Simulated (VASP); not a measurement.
# BeTe (P6_3/mmc) in VASP: dielectric tensor with r2SCAN

Aim: the dielectric tensor of BeTe with r2SCAN.

Everything below comes from runs of VASP 6.6.1. Logs are shortened: lines on timing, memory, paths and dates and some standing lists are left out, and cuts for length are marked.

## (1) The cell of the first run

It takes space group P6_3/mmc (No. 194, hexagonal). The conventional cell has a = 4.031 Å, b = 4.031 Å, c = 8.144 Å, α = 90.00°, β = 90.00°, γ = 120.00°. Be (site symmetry -6m2) has 3 Te at 2.33 Å within 3.1 Å. Te (site symmetry -6m2) has 3 Be at 2.33 Å within 3.1 Å.

## (2) Dielectric tensor, r2SCAN

The input, INCAR:

```
ALGO = Normal
EDIFF = 1E-8
ENCUT = 520
ISIF = 2
ISMEAR = 0
LASPH = True
LCALCEPS = True
LCHARG = False
LMIXTAU = True
LREAL = False
LWAVE = False
METAGGA = R2SCAN
NELM = 100
PREC = Accurate
SIGMA = 0.01
```

The input, KPOINTS:

```
k-points
0
Gamma
  6 6 4
```

The input, POSCAR:

```
BeTe
1.0
    4.0308527429      0.0000000000      0.0000000000
   -2.0154263714      3.4908208742      0.0000000000
    0.0000000000      0.0000000000      8.1440445297
Be Te
2 2
Direct
    0.3333333333      0.6666666667      0.2500000000
    0.6666666667      0.3333333333      0.7500000000
    0.6666666667      0.3333333333      0.2500000000
    0.3333333333      0.6666666667      0.7500000000
```

Potentials or basis: VASP PAW PBE potentials, release 64 (Be, Te).

The run is started by

```sh
$ cat potpaw_PBE.64/Be/POTCAR potpaw_PBE.64/Te/POTCAR > POTCAR
$ mpirun -np 1 vasp_std > vasp.out
```

OUTCAR:

```text
EDIFF = 1E-8
   ENCUT = 520
   ISIF = 2
   ISMEAR = 0
   LASPH = True
   LREAL = False
   METAGGA = R2SCAN
   NELM = 100
   PREC = Accurate

 ion  position               nearest neighbor table
   1  0.333  0.667  0.250-   3 2.33   3 2.33   3 2.33
   2  0.667  0.333  0.750-   4 2.33   4 2.33   4 2.33
   3  0.667  0.333  0.250-   1 2.33   1 2.33   1 2.33
   4  0.333  0.667  0.750-   2 2.33   2 2.33   2 2.33

  LATTYP: Found a hexagonal cell.
 ALAT       =     4.0308527429
 C/A-ratio  =     2.0204272022

  Lattice vectors:

 A1 = (   4.0308527429,   0.0000000000,   0.0000000000)
 A2 = (  -2.0154263714,   3.4908208742,   0.0000000000)
 A3 = (   0.0000000000,   0.0000000000,   8.1440445297)

Analysis of symmetry for initial positions (statically):
=====================================================================
 Subroutine PRICEL returns:
 Original cell was already a primitive cell.

 Routine SETGRP: Setting up the symmetry group for a
 hexagonal supercell.

 Subroutine GETGRP returns: Found 24 space group operations
 (whereof 12 operations were pure point group operations)
 out of a pool of 24 trial point group operations.

The static configuration has the point symmetry D_3d.
 The point group associated with its full space group is D_6h.

Analysis of symmetry for dynamics (positions and initial velocities):
=====================================================================
 Subroutine PRICEL returns:
 Original cell was already a primitive cell.

 Routine SETGRP: Setting up the symmetry group for a
 hexagonal supercell.

 Subroutine GETGRP returns: Found 24 space group operations
 (whereof 12 operations were pure point group operations)
 out of a pool of 24 trial point group operations.

The dynamic configuration has the point symmetry D_3d.
 The point group associated with its full space group is D_6h.

 Subroutine INISYM returns: Found 24 space group operations
 (whereof 12 operations are pure point group operations),
 and found     1 'primitive' translations

----------------------------------------------------------------------------------------

                                     Primitive cell

  volume of cell :     114.5947

[... 156 lines left out ...]
      4       1.4209      2.00000
      5       1.4209      2.00000
      6       1.4301      2.00000
      7       1.6066      2.00000
      8       1.6066      2.00000
      9   10000.0000      0.00000
     10   10000.0000      0.00000
     11   10000.0000      0.00000
     12   10000.0000      0.00000
[... 331 lines left out ...]
 k-point    24 :      -0.5000    0.5000    0.0000
  band No.  band energies     occupation
      1      -8.3295      2.00000
      2      -8.2140      2.00000
      3      -2.6810      2.00000
      4      -2.5257      2.00000
      5      -0.0296      2.00000
      6       0.2078      2.00000
      7       0.9641      2.00000
      8       2.0209      2.00000
      9   10000.0000      0.00000
     10   10000.0000      0.00000
     11   10000.0000      0.00000
     12   10000.0000      0.00000

 [... further k-points ...]

------------------------ aborting loop because EDIFF is reached ----------------------------------------

            Ionic dipole moment: p[ion]=(     0.00000     0.00000     0.00000 ) |e| Angst

 Total electronic dipole moment: p[elc]=(     0.00000     0.00000     0.02013 ) |e| Angst

 MACROSCOPIC STATIC DIELECTRIC TENSOR (including local field effects)
 ------------------------------------------------------
           5.931400     0.000000     0.000000
           0.000000     5.931400     0.000000
           0.000000     0.000000     4.179454
 ------------------------------------------------------

 PIEZOELECTRIC TENSOR (including local field effects) (e Angst)
          XX          YY          ZZ          XY          YZ          ZX
  --------------------------------------------------------------------------------
  x     0.00000     0.00000     0.00000     0.00000     0.00000     0.00000
  y     0.00000     0.00000     0.00000     0.00000     0.00000     0.00000
  z     0.00000     0.00000     0.00000     0.00000     0.00000     0.00000

 PIEZOELECTRIC TENSOR (including local field effects) (C/m^2)
          XX          YY          ZZ          XY          YZ          ZX
  --------------------------------------------------------------------------------
  x     0.00000     0.00000     0.00000     0.00000     0.00000     0.00000
  y     0.00000     0.00000     0.00000     0.00000     0.00000     0.00000
  z     0.00000     0.00000     0.00000     0.00000     0.00000     0.00000

 BORN EFFECTIVE CHARGES (including local field effects) (in |e|, cummulative output)
 ---------------------------------------------------------------------------------
 ion    1
    1     1.94313     0.00000     0.00000
    2     0.00000     1.94313     0.00000
    3    -0.00000    -0.00000     0.76652
 ion    2
    1     1.94313     0.00000     0.00000
    2     0.00000     1.94313     0.00000
    3     0.00000    -0.00000     0.76652
 ion    3
    1    -1.94313    -0.00000     0.00000
    2    -0.00000    -1.94313     0.00000
    3     0.00000     0.00000    -0.76652
 ion    4
    1    -1.94313    -0.00000     0.00000
    2    -0.00000    -1.94313     0.00000
    3    -0.00000     0.00000    -0.76652

  FORCE on cell =-STRESS in cart. coord.  units (eV):
  Direction    XX          YY          ZZ          XY          YZ          ZX
  --------------------------------------------------------------------------------------
  -------------------------------------------------------------------------------------
  Total        0.0588611      0.0588611     -0.0049463      0.0000000     -0.0000000      0.0000000
  in kB        0.8229523      0.8229523     -0.0691549      0.0000000     -0.0000000      0.0000000
  external PRESSURE =       0.5255832 kB  Pullay stress =       0.0000000 kB

 VOLUME and BASIS-vectors are now :
 -----------------------------------------------------------------------------
  energy-cutoff  :      520.00
  volume of cell :      114.59
      direct lattice vectors                 reciprocal lattice vectors
     4.030852743  0.000000000  0.000000000     0.248086463  0.143232786  0.000000000
    -2.015426371  3.490820874  0.000000000     0.000000000  0.286465572  0.000000000
     0.000000000  0.000000000  8.144044530     0.000000000  0.000000000  0.122789113

 POSITION                                       TOTAL-FORCE (eV/Angst)
 -----------------------------------------------------------------------------------
     -0.00000      2.32721      2.03601         0.000000      0.000000      0.000000
      2.01543      1.16361      6.10803         0.000000     -0.000000      0.000000
      2.01543      1.16361      2.03601         0.000000     -0.000000      0.000000
     -0.00000      2.32721      6.10803        -0.000000      0.000000      0.000000
 -----------------------------------------------------------------------------------
    total drift:                                0.000000     -0.000000      0.000000

  FREE ENERGIE OF THE ION-ELECTRON SYSTEM (eV)
  ---------------------------------------------------
  free  energy   TOTEN  =       -60.4430531397 eV

  energy  without entropy=      -60.4430531397  energy(sigma->0) =      -60.44305314
```

It took 32 min on 1 thread of AMD EPYC 9R45 (Zen 5), shared host; peak memory 0.49 GiB.

Results:

| Property | Result |
| --- | --- |
| Band gap on the k mesh | 3.06 eV (least direct gap 3.22 eV) |
| Electronic dielectric tensor (diagonal) | 5.93, 5.93, 4.18 |
| Born charges (mean of the diagonal) | Be +1.55; Te -1.55 e |

Electronic dielectric tensor:
```
5.93 0.00 0.00
0.00 5.93 0.00
0.00 0.00 4.18
```

Born effective charge tensors (e):
atom 1, Be
```
1.94 0.00 0.00
0.00 1.94 0.00
0.00 0.00 0.77
```
atom 2, Be
```
1.94 0.00 0.00
0.00 1.94 0.00
0.00 0.00 0.77
```
atom 3, Te
```
-1.94  0.00  0.00
 0.00 -1.94  0.00
 0.00  0.00 -0.77
```
atom 4, Te
```
-1.94  0.00  0.00
 0.00 -1.94  0.00
 0.00  0.00 -0.77
```

Dipole moments of the cell (e·Å, modulo the quantum; the electronic one includes what the last applied field induces): ionic 0.000, 0.000, 0.000; electronic 0.000, 0.000, 0.020

Caveat: the PAW data sets were made with another functional, which shifts forces and pressure a little; spin-orbit coupling is left out, which moves the levels of the heavy elements.

Follow-up:

There is a warning in the output of the VASP run above:

```
One or more components of EFIELD_PEAD are too large for comfort. In
all probability, you are too near to the onset of Zener tunneling.
Possible SOLUTIONS:
) Choose a smaller electric field.
) Use a less dense grid of k-points.
```

The finite field is too strong for this gap and k mesh. Near the onset of Zener tunnelling the polarised state is no longer stable, and the response needn't be linear. A weaker field also needs a tight EDIFF, as the signal shrinks with it.

The run was repeated with this line in the INCAR, all else as before:

```
EFIELD_PEAD = 0.002 0.002 0.002
```

The warning no longer appears.

|  | first run | second run |
| --- | --- | --- |
| electronic dielectric constant, mean of the diagonal | 5.35 | 5.40 |
| largest Born charge in size, mean of the diagonal (e) | 1.55 | 1.62 |

With the change the largest Born charge rises by 0.07 e. The weaker field's signal is nearer the noise of the electronic convergence, so the difference is a guide to the uncertainty rather than a correction.

Both runs used VASP 6.6.1, the later one in a build with local bug fixes that don't change this comparison. The second took 25 min on one core of an Intel Xeon Platinum 8375C, on a shared host.
